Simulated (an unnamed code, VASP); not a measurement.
# Cross-check of Te2Mo between VASP and the unnamed code

One calculation is typed for both programs; each brings its own data sets. How far apart do they land? The cell is taken from a series of runs on this material, whose earlier steps may have relaxed, scaled, displaced or heated it; both programs get it as it stands.

Calculated with the unnamed code; plane waves, with VASP 6.6.1 beside it; PBEsol.

## 1. Set-up

The cell holds 3 atoms: 1 Mo and 2 Te. Its edges and angles: a = 3.601 Å, b = 3.473 Å, c = 30.424 Å, α = 90.0°, β = 90.0°, γ = 121.2°. Vacuum lies along c.

## 2. VASP: zone-centre phonons, PBEsol

Second derivatives magnify differences that forces hide, and they need a tight electronic threshold.

Lines of VASP's logs that name or quote its potential files are left out.

Input file INCAR:

```
SYSTEM = Te2Mo
PREC = Accurate
ENCUT = 500
EDIFF = 1E-08
NELM = 120
ISMEAR = 1
SIGMA = 0.2
LREAL = .FALSE.
ALGO = Normal
GGA = PS
NBANDS = 19
LASPH = .TRUE.
LORBIT = 11
LWAVE = .FALSE.
LCHARG = .FALSE.
ISIF = 2
LDIPOL = .TRUE.
IDIPOL = 3
DIPOL = 0.5 0.5 0.329
LVHAR = .TRUE.
IBRION = 8
GGA_COMPAT = .FALSE.
NELMDL = -8
KPAR = 2
```

Input file POSCAR:

```
Te2Mo
1.0
    3.6010829685      0.0000000000      0.0000000000
   -1.8005414842      2.9701231731      0.0000000000
    0.0000000000      0.0000000000     30.4240000000
Mo Te
1 2
Direct
    0.0000000000      0.0000000000      0.3286878780
    0.3383864688      0.6767729376      0.3886476708
    0.6616135312      0.3232270624      0.2687280852
```

Input file KPOINTS:

```
Automatic mesh
0
Gamma
15 15 1
0 0 0
```

The projector-augmented-wave data sets are Mo_sv and Te (PBE family, release 64).

Run with:

```bash
$ mpirun -np 2 vasp_std
```

Numbers of over 12 decimals in the logs are rounded to 6 here.

The program printed:

```text
[banner, memory and clock lines left out]
running    2 mpi-ranks, on    1 nodes
 distrk:  each k-point on    1 cores,    2 groups
 distr:  one band on    1 cores,    1 groups

 POSCAR found type information on POSCAR MoTe
 POSCAR found :  2 types and       3 ions
|                                                                             |
|               ----> ADVICE to this user running VASP <----                  |
|                                                                             |
|     You enforced a specific xc type in the INCAR file but a different       |
|     [... a line on the potential file left out ...]
|     I HOPE YOU KNOW WHAT YOU ARE DOING!                                     |
|                                                                             |

 LDA part: xc-table for (Slater+PW92), standard interpolation
 POSCAR, INCAR and KPOINTS ok, starting setup
 FFT: planning ... GRIDC
 FFT: planning ... GRID_SOFT
 FFT: planning ... GRID
 WAVECAR not read
 entering main loop
       N       E                     dE             d eps       ncg     rms          rms(c)
DAV:   1     0.128938020324E+03    0.12894E+03   -0.11925E+04  3456   0.963E+02
DAV:   2    -0.892234798782E+01   -0.13786E+03   -0.13537E+03  3415   0.192E+02
DAV:   3    -0.195829790142E+02   -0.10661E+02   -0.10547E+02  3442   0.465E+01
DAV:   4    -0.198005065208E+02   -0.21753E+00   -0.21705E+00  3574   0.686E+00
DAV:   5    -0.198030760177E+02   -0.25695E-02   -0.25690E-02  3408   0.819E-01
DAV:   6    -0.198031388587E+02   -0.62841E-04   -0.62839E-04  3619   0.105E-01
DAV:   7    -0.198031396914E+02   -0.83271E-06   -0.83266E-06  3405   0.123E-02
DAV:   8    -0.198031397157E+02   -0.24352E-07   -0.23848E-07  3657   0.157E-03    0.156E+01
DAV:   9    -0.193642401098E+02    0.43890E+00   -0.52502E+00  2495   0.127E+01    0.620E+00
DAV:  10    -0.194031574618E+02   -0.38917E-01   -0.63478E+00  2605   0.113E+01    0.483E+00
DAV:  11    -0.190462957739E+02    0.35686E+00   -0.18815E+00  2551   0.661E+00    0.142E+00
DAV:  12    -0.190504367459E+02   -0.41410E-02   -0.12303E-01  2970   0.185E+00    0.863E-01
DAV:  13    -0.190431943123E+02    0.72424E-02   -0.40075E-02  2677   0.113E+00    0.196E-01
DAV:  14    -0.190431746262E+02    0.19686E-04   -0.12100E-03  3107   0.205E-01    0.106E-01
[...]
DAV:  24    -0.190438337423E+02   -0.50187E-05   -0.15188E-07  2689   0.987E-04    0.120E-03
DAV:  25    -0.190438359956E+02   -0.22532E-05   -0.22148E-08  2403   0.423E-04    0.397E-04
DAV:  26    -0.190438373539E+02   -0.13583E-05   -0.13254E-08  2319   0.432E-04    0.485E-04
DAV:  27    -0.190438379993E+02   -0.64536E-06   -0.46384E-09  2386   0.291E-04    0.303E-04
DAV:  28    -0.190438381819E+02   -0.18267E-06    0.10261E-09  2129   0.157E-04    0.102E-04
DAV:  29    -0.190438382363E+02   -0.54416E-07    0.21173E-09  1905   0.114E-04    0.661E-05
DAV:  30    -0.190438382500E+02   -0.13662E-07    0.26217E-09  1734   0.310E-05    0.260E-05
DAV:  31    -0.190438382572E+02   -0.71568E-08    0.26583E-09  1644   0.187E-05
   1 F= -.19043838E+02 E0= -.19044822E+02  d E =0.294986E-02
 Linear response reoptimize wavefunctions to high precision
DAV:   1    -0.190438382587E+02   -0.15493E-08    0.26851E-09  1795   0.114E-05
DAV:   2    -0.190438382587E+02   -0.20009E-10    0.26965E-09  1525   0.386E-06
DAV:   3    -0.190438382587E+02    0.10914E-10    0.26987E-09  1486   0.194E-06
 Linear response DOF=           6
 Linear response progress:
  Degree of freedom:   1/  6
       N       E                     dE             d eps       ncg     rms          rms(c)
RMM:   1    -0.785921373630E+00   -0.78592E+00    0.41129E+00  2606   0.212E+01
RMM:   2    -0.583902984734E+00    0.20202E+00   -0.30933E-01  3664   0.381E+00    0.109E-01
RMM:   3    -0.584779913042E+00   -0.87693E-03   -0.57522E-03  4769   0.520E-01    0.578E-02
RMM:   4    -0.584235841789E+00    0.54407E-03   -0.44963E-04  5311   0.133E-01    0.220E-02
RMM:   5    -0.584082848850E+00    0.15299E-03   -0.70884E-05  5453   0.447E-02    0.487E-03
[...]
RMM:  11    -0.584143631070E+00   -0.33597E-06   -0.30923E-07  5743   0.498E-04    0.761E-05
RMM:  12    -0.584145279255E+00   -0.16482E-05    0.21067E-07  4998   0.383E-04    0.232E-05
RMM:  13    -0.584145378276E+00   -0.99021E-07    0.24742E-09  5895   0.192E-04    0.131E-05
RMM:  14    -0.584145124414E+00    0.25386E-06    0.55132E-08  4971   0.118E-04    0.739E-06
RMM:  15    -0.584145207258E+00   -0.82844E-07   -0.11846E-08  5147   0.654E-05    0.326E-06
RMM:  16    -0.584145284191E+00   -0.76933E-07    0.37168E-08  5356   0.417E-05    0.134E-06
RMM:  17    -0.584145332725E+00   -0.48535E-07   -0.10113E-09  5585   0.262E-05    0.171E-06
RMM:  18    -0.584145311136E+00    0.21590E-07    0.25811E-09  4304   0.162E-05    0.461E-07
RMM:  19    -0.584145305717E+00    0.54188E-08   -0.36827E-09  3463   0.100E-05    0.648E-07
 first order change of Fermi-energy   0.17030E-02
 force on displaced ion       1 direction 1 :  -6.823   0.000   0.000
 Linear response progress:
  Degree of freedom:   2/  6
       N       E                     dE             d eps       ncg     rms          rms(c)
RMM:   1    -0.781748899392E+00   -0.78175E+00    0.41887E+00  2576   0.213E+01
RMM:   2    -0.577578041347E+00    0.20417E+00   -0.31279E-01  3644   0.397E+00    0.114E-01
[...]
RMM:   6    -0.690759361379E+00   -0.95804E-04   -0.84092E-05  5227   0.405E-02    0.437E-02
RMM:   7    -0.691029294033E+00   -0.26993E-03   -0.92958E-05  4202   0.422E-02    0.226E-02
RMM:   8    -0.691124781031E+00   -0.95487E-04   -0.29366E-05  4575   0.246E-02    0.139E-02
RMM:   9    -0.691118478853E+00    0.63022E-05   -0.48381E-07  5213   0.754E-03    0.785E-03
RMM:  10    -0.691239692290E+00   -0.12121E-03   -0.46743E-06  4430   0.804E-03    0.726E-03
RMM:  11    -0.691312828132E+00   -0.73136E-04   -0.25052E-06  4511   0.620E-03    0.290E-03
RMM:  12    -0.691345559578E+00   -0.32731E-04   -0.11263E-07  4750   0.388E-03    0.149E-03
RMM:  13    -0.691365820193E+00   -0.20261E-04   -0.11956E-06  4944   0.335E-03    0.191E-03
RMM:  14    -0.691363123630E+00    0.26966E-05   -0.88330E-07  4792   0.209E-03    0.680E-04
RMM:  15    -0.691357545326E+00    0.55783E-05    0.16931E-07  4814   0.860E-04    0.556E-04
RMM:  16    -0.691349757967E+00    0.77874E-05   -0.66490E-08  4832   0.670E-04    0.358E-04
RMM:  17    -0.691346918427E+00    0.28395E-05    0.57696E-08  4945   0.297E-04    0.233E-04
RMM:  18    -0.691345118372E+00    0.18001E-05    0.70455E-08  5122   0.185E-04    0.799E-05
RMM:  19    -0.691344019270E+00    0.10991E-05    0.16789E-08  4932   0.109E-04    0.534E-05
RMM:  20    -0.691343900765E+00    0.11851E-06    0.38206E-08  5338   0.470E-05    0.482E-05
RMM:  21    -0.691343899457E+00    0.13072E-08    0.12568E-08  4882   0.336E-05    0.194E-05
 first order change of Fermi-energy   0.10772E+00
 force on displaced ion       1 direction 3 :  -0.000  -0.594 -42.314
 Linear response progress:
  Degree of freedom:   4/  6
       N       E                     dE             d eps       ncg     rms          rms(c)
RMM:   1    -0.411073879263E-01   -0.41107E-01   -0.92092E-03 10651   0.936E-01
RMM:   2    -0.376534916533E-01    0.34539E-02   -0.41865E-03  7358   0.308E-01    0.707E-02
RMM:   3    -0.377163701222E-01   -0.62878E-04   -0.28356E-04  7341   0.783E-02    0.412E-02
RMM:   4    -0.377259839074E-01   -0.96138E-05   -0.23350E-05  7649   0.250E-02    0.255E-02
RMM:   5    -0.377403582011E-01   -0.14374E-04   -0.78533E-06  7110   0.166E-02    0.286E-03
RMM:   6    -0.377348494554E-01    0.55087E-05   -0.59982E-07  7597   0.464E-03    0.128E-03
RMM:   7    -0.377320975457E-01    0.27519E-05    0.60773E-09  7170   0.170E-03    0.690E-04
RMM:   8    -0.377305823017E-01    0.15152E-05   -0.53394E-09  7662   0.720E-04    0.482E-04
RMM:   9    -0.377303798257E-01    0.20248E-06   -0.19963E-08  7654   0.264E-04    0.996E-05
RMM:  10    -0.377302480872E-01    0.13174E-06   -0.66875E-09  8215   0.861E-05    0.377E-05
RMM:  11    -0.377302181462E-01    0.29941E-07   -0.92712E-09  7762   0.215E-05    0.190E-05
RMM:  12    -0.377302116663E-01    0.64799E-08   -0.65134E-09  7697   0.135E-05    0.263E-06
 first order change of Fermi-energy  -0.85495E-03
 force on displaced ion       2 direction 1 :  -4.603   0.004   0.003
 Linear response progress:
  Degree of freedom:   5/  6
       N       E                     dE             d eps       ncg     rms          rms(c)
RMM:   1    -0.399444594106E-01   -0.39944E-01   -0.13381E-02  6038   0.919E-01
RMM:   2    -0.363984053658E-01    0.35461E-02   -0.41161E-03  4160   0.302E-01    0.703E-02
RMM:   3    -0.364566118849E-01   -0.58207E-04   -0.28707E-04  4074   0.757E-02    0.406E-02
RMM:   4    -0.364628311105E-01   -0.62192E-05   -0.23953E-05  4150   0.259E-02    0.254E-02
RMM:   5    -0.364722782879E-01   -0.94472E-05   -0.11896E-05  3850   0.230E-02    0.154E-02
RMM:   6    -0.364703951679E-01    0.18831E-05   -0.71349E-06  3823   0.149E-02    0.200E-03
RMM:   7    -0.364652646051E-01    0.51306E-05   -0.82256E-07  4421   0.408E-03    0.907E-04
RMM:   8    -0.364628630020E-01    0.24016E-05   -0.16514E-07  4417   0.866E-04    0.578E-04
RMM:   9    -0.364626503361E-01    0.21267E-06    0.70229E-08  4339   0.279E-04    0.294E-04
RMM:  10    -0.364624739979E-01    0.17634E-06   -0.13084E-08  4378   0.136E-04    0.729E-05
RMM:  11    -0.364623762891E-01    0.97709E-07   -0.13208E-08  4370   0.480E-05    0.144E-05
RMM:  12    -0.364623990208E-01   -0.22732E-07   -0.75414E-09  4290   0.168E-05    0.115E-05
RMM:  13    -0.364623926402E-01    0.63805E-08    0.50289E-10  4152   0.103E-05    0.409E-06
 first order change of Fermi-energy  -0.71340E-01
 force on displaced ion       2 direction 2 :  -0.000  -5.071  -0.311
 Linear response progress:
  Degree of freedom:   6/  6
       N       E                     dE             d eps       ncg     rms          rms(c)
RMM:   1    -0.122756457653E+00   -0.12276E+00   -0.51890E-02  6339   0.167E+00
RMM:   2    -0.859658190271E-01    0.36791E-01   -0.12499E-02  4203   0.583E-01    0.322E-01
RMM:   3    -0.816603399582E-01    0.43055E-02   -0.24392E-02  4257   0.475E-01    0.225E-01
RMM:   4    -0.790517537546E-01    0.26086E-02   -0.17442E-03  3755   0.182E-01    0.103E-01
RMM:   5    -0.790747501773E-01   -0.22996E-04   -0.20970E-04  3873   0.732E-02    0.832E-02
RMM:   6    -0.791589273425E-01   -0.84177E-04   -0.12807E-04  3848   0.604E-02    0.397E-02
RMM:   7    -0.792361638407E-01   -0.77236E-04   -0.27715E-05  3952   0.276E-02    0.138E-02
RMM:   8    -0.793123276037E-01   -0.76164E-04   -0.70582E-06  4396   0.114E-02    0.303E-03
RMM:   9    -0.793575743586E-01   -0.45247E-04   -0.12023E-06  4191   0.353E-03    0.160E-03
RMM:  10    -0.793876522408E-01   -0.30078E-04   -0.69834E-07  4023   0.246E-03    0.797E-04
RMM:  11    -0.794161741544E-01   -0.28522E-04   -0.73171E-07  3985   0.203E-03    0.512E-04
RMM:  12    -0.794309086912E-01   -0.14735E-04   -0.82760E-07  4288   0.160E-03    0.395E-04
RMM:  13    -0.794331668980E-01   -0.22582E-05   -0.21611E-07  4239   0.691E-04    0.140E-04
RMM:  14    -0.794335407129E-01   -0.37381E-06   -0.43675E-07  4594   0.870E-04    0.217E-04
RMM:  15    -0.794320505980E-01    0.14901E-05    0.35422E-08  4348   0.308E-04    0.711E-05
RMM:  16    -0.794305842068E-01    0.14664E-05   -0.75889E-08  4499   0.260E-04    0.728E-05
RMM:  17    -0.794294817309E-01    0.11025E-05    0.43007E-08  4442   0.139E-04    0.521E-05
RMM:  18    -0.794291199015E-01    0.36183E-06    0.16075E-08  4321   0.639E-05    0.194E-05
RMM:  19    -0.794288549742E-01    0.26493E-06    0.26899E-08  4290   0.363E-05    0.181E-05
RMM:  20    -0.794288593299E-01   -0.43558E-08    0.10633E-08  4148   0.115E-05    0.730E-06
 first order change of Fermi-energy  -0.15326E+00
 force on displaced ion       2 direction 3 :  -0.000  -0.313  -4.488
 Linear response finished
```

From OUTCAR (step 2):

```text
ion  position               nearest neighbor table
   1  0.000  0.000  0.329-   3 2.71   2 2.71   3 2.74   2 2.74   3 2.74   2 2.74
   2  0.338  0.677  0.389-   1 2.71   1 2.74   1 2.74
   3  0.662  0.323  0.269-   1 2.71   1 2.74   1 2.74

  LATTYP: Found a base centered orthorhombic cell.
 ALAT       =     3.6010829685
 B/A-ratio  =     1.6495721976
 C/A-ratio  =     8.4485695737

 Subroutine GETGRP returns: Found  4 space group operations
 (whereof  2 operations were pure point group operations)

The static configuration has the point symmetry C_1h.
 The point group associated with its full space group is C_2h.

 Found     64 irreducible k-points:

   k-points           NKPTS =     64   k-points in BZ     NKDIM =     64   number of bands    NBANDS=     19

   dimension x,y,z NGX =    28 NGY =   28 NGZ =  224
   dimension x,y,z NGXF=    56 NGYF=   56 NGZF=  448

   ENCUT  =  500.0 eV  36.75 Ry    6.06 a.u.   6.57  6.33 55.47*2*pi/ulx,y,z

   NELECT =      26.0000    total number of electrons

 k-points in reciprocal lattice and weights: Automatic mesh
   0.00000000  0.00000000  0.00000000       0.004
   0.06666667  0.00000000  0.00000000       0.018
   0.13333333  0.00000000  0.00000000       0.018
   0.20000000  0.00000000  0.00000000       0.018
   0.26666667  0.00000000  0.00000000       0.018
   0.33333333  0.00000000  0.00000000       0.018
   0.40000000  0.00000000  0.00000000       0.018
   0.46666667  0.00000000  0.00000000       0.018
   0.00000000  0.06666667  0.00000000       0.009
[...]
0.00000000  0.46666667  0.00000000       0.009
   0.06666667  0.46666667  0.00000000       0.009

 dipolmoment           0.000000      0.000000      0.000000 electrons x Angstroem

 average (electrostatic) potential at core
       1 -83.1833       2 -95.9137       3 -95.9137

  Total       -2.5259622      0.0727579      0.0883731      0.0000000      0.0012984      0.0000000
  in kB      -12.4369397      0.3582339      0.4351179      0.0000000      0.0063928      0.0000000
  external PRESSURE =      -3.8811960 kB  Pullay stress =       0.0000000 kB

  energy-cutoff  :      500.00
  volume of cell :      325.40
      direct lattice vectors                 reciprocal lattice vectors
     3.601082969  0.000000000  0.000000000     0.277694241  0.168343187  0.000000000
    -1.800541484  2.970123173  0.000000000     0.000000000  0.336686374  0.000000000
     0.000000000  0.000000000 30.424000000     0.000000000  0.000000000  0.032868788

 POSITION                                       TOTAL-FORCE (eV/Angst)
 -----------------------------------------------------------------------------------
      0.00000      0.00000     10.00000         0.000000      0.000000      0.000000
      0.00000      2.01010     11.82422         0.000000      0.000611      0.026488
      1.80054      0.96002      8.17578        -0.000000     -0.000611     -0.026488
 -----------------------------------------------------------------------------------
    total drift:                                0.000000     -0.000001      0.000057

 Eigenvectors and eigenvalues of the dynamical matrix
 ----------------------------------------------------

   1 f  =   10.702669 THz    67.246851 2PiTHz  357.002599 cm-1    44.262661 meV
             X         Y         Z           dx          dy          dz
      0.000000  0.000000 10.000000    -0.000000   -0.019884   -0.972919
      0.000000  2.010099 11.824217     0.000000    0.008555    0.162615
      1.800541  0.960024  8.175783     0.000000    0.008555    0.162615

   2 f  =    5.344959 THz    33.583369 2PiTHz  178.288645 cm-1    22.104965 meV
             X         Y         Z           dx          dy          dz
      0.000000  0.000000 10.000000     0.000000    0.852172   -0.026442
      0.000000  2.010099 11.824217    -0.000000   -0.369452   -0.007565
      1.800541  0.960024  8.175783    -0.000000   -0.369452   -0.007565

   3 f  =    4.892358 THz    30.739591 2PiTHz  163.191490 cm-1    20.233157 meV
             X         Y         Z           dx          dy          dz
      0.000000  0.000000 10.000000    -0.852147    0.000000   -0.000000
      0.000000  2.010099 11.824217     0.370031   -0.000000   -0.000000
      1.800541  0.960024  8.175783     0.370031   -0.000000   -0.000000

   4 f  =    4.788215 THz    30.085240 2PiTHz  159.717651 cm-1    19.802456 meV
             X         Y         Z           dx          dy          dz
      0.000000  0.000000 10.000000    -0.000000    0.000000   -0.000000
      0.000000  2.010099 11.824217     0.000000    0.038329    0.706067
      1.800541  0.960024  8.175783    -0.000000   -0.038329   -0.706067

   5 f  =    3.402589 THz    21.379096 2PiTHz  113.498147 cm-1    14.071970 meV
             X         Y         Z           dx          dy          dz
      0.000000  0.000000 10.000000     0.000000   -0.000000   -0.000000
      0.000000  2.010099 11.824217    -0.000000   -0.706067    0.038329
      1.800541  0.960024  8.175783     0.000000    0.706067   -0.038329

   6 f  =    3.328522 THz    20.913723 2PiTHz  111.027553 cm-1    13.765656 meV
             X         Y         Z           dx          dy          dz
      0.000000  0.000000 10.000000    -0.000000   -0.000000    0.000000
      0.000000  2.010099 11.824217     0.707107   -0.000000    0.000000
      1.800541  0.960024  8.175783    -0.707107    0.000000   -0.000000

   7 f/i=    0.000109 THz     0.000688 2PiTHz    0.003651 cm-1     0.000453 meV
             X         Y         Z           dx          dy          dz
      0.000000  0.000000 10.000000     0.000000   -0.522691    0.000131
      0.000000  2.010099 11.824217     0.000000   -0.602824    0.000151
      1.800541  0.960024  8.175783     0.000000   -0.602824    0.000151

   8 f/i=    0.003411 THz     0.021430 2PiTHz    0.113766 cm-1     0.014105 meV
             X         Y         Z           dx          dy          dz
      0.000000  0.000000 10.000000     0.523303    0.000000   -0.000000
      0.000000  2.010099 11.824217     0.602559    0.000000   -0.000000
      1.800541  0.960024  8.175783     0.602559    0.000000   -0.000000

   9 f/i=    3.524298 THz    22.143815 2PiTHz  117.557916 cm-1    14.575317 meV
             X         Y         Z           dx          dy          dz
      0.000000  0.000000 10.000000    -0.000000   -0.014183   -0.229630
      0.000000  2.010099 11.824217     0.000000    0.005951   -0.688113
      1.800541  0.960024  8.175783     0.000000    0.005951   -0.688113

 ELASTIC MODULI CONTR FROM IONIC RELAXATION (kBar)
 Direction    XX          YY          ZZ          XY          YZ          ZX
 --------------------------------------------------------------------------------
 XX        -114.4121    -64.4458   -192.4308     -0.0000     60.5793      0.0000
 YY         -64.4458   -105.7431   -181.4592     -0.0000    -73.3715     -0.0000
 ZZ        -192.4308   -181.4592   -400.5325     -0.0000    -11.2169     -0.0000
 XY          -0.0000     -0.0000     -0.0000    -20.6190     -0.0000     56.2793
 YZ          60.5793    -73.3715    -11.2169     -0.0000   -198.4742     -0.0000
 ZX           0.0000     -0.0000     -0.0000     56.2793     -0.0000   -153.6133
 --------------------------------------------------------------------------------

 vacuum level on the upper side and lower side of the slab         2.959         2.959
```

This run has no spin polarisation, so a moment on Mo, if there is one, isn't seen.

## Going back: the dipole correction in a response run

The input of VASP's phonon run in step 2 combines linear response (IBRION = 8) with the dipole correction (LDIPOL). VASP doesn't warn of that, but in this version the combination can spoil the modes that move atoms along the normal. The modes show it: a free slab can be moved in any direction at no cost, so three of them must be zero, yet only two lie within 10 cm⁻¹ of zero.

The rerun leaves the dipole correction out. Changes to INCAR:

```diff
-LDIPOL = .TRUE.
-IDIPOL = 3
-DIPOL = 0.5 0.5 0.329
-LVHAR = .TRUE.
-KPAR = 2
+KPAR = 8
```

KPAR shares the k points among the ranks. The runs side by side:

| run | LDIPOL |
| --- | --- |
| first run | on |
| rerun | off |
| finite displacements | on |

The modes in cm⁻¹, with imaginary ones negative and each column sorted, so that a row need not be the same vibration throughout:

| no. | first run | rerun | finite displacements |
| --- | --- | --- | --- |
| 1 | -117.6 | -0.1 | -0.1 |
| 2 | -0.1 | -0.1 | 0.0 |
| 3 | 0.0 | 0.0 | 0.0 |
| 4 | 111.0 | 111.0 | 111.0 |
| 5 | 113.5 | 113.5 | 113.5 |
| 6 | 159.7 | 159.7 | 159.5 |
| 7 | 163.2 | 163.2 | 163.2 |
| 8 | 178.3 | 177.9 | 177.9 |
| 9 | 357.0 | 252.6 | 252.5 |

Finite displacements (IBRION = 6) are an independent check, and do work with the dipole correction. Row by row, the rerun and that check differ by at most 0.2 cm⁻¹. The first run was on 2 MPI ranks of AMD EPYC 9R45 (Zen 5), shared host. The new runs used another build of VASP 6.6.1, on 8 MPI ranks of AMD EPYC (Zen 3) in a virtual machine, shared host.

Row by row, the first run and the rerun differ most at no. 1 (-117.6 against -0.1 cm⁻¹) and no. 9 (357.0 against 252.6 cm⁻¹). These values supersede the first ones. Other numbers and conclusions above still rest on the first settings, and may be off too.

[end of part 1 of 2]

[Lines on the potential files, build, host, timing and source positions are cut from VASP's logs without a mark.]

[Logs are printed without paths, hosts, clocks, repeated set-up lines and the standing remarks that a program may print on its own settings, such as how far it seeks lower states.]

[Hosts, paths, dates, database ids (printed as entryN), source tags and the programs' standing remarks are cut or masked in the printed files.]

[VASP runs that did not converge can be left out without a line of their own.]
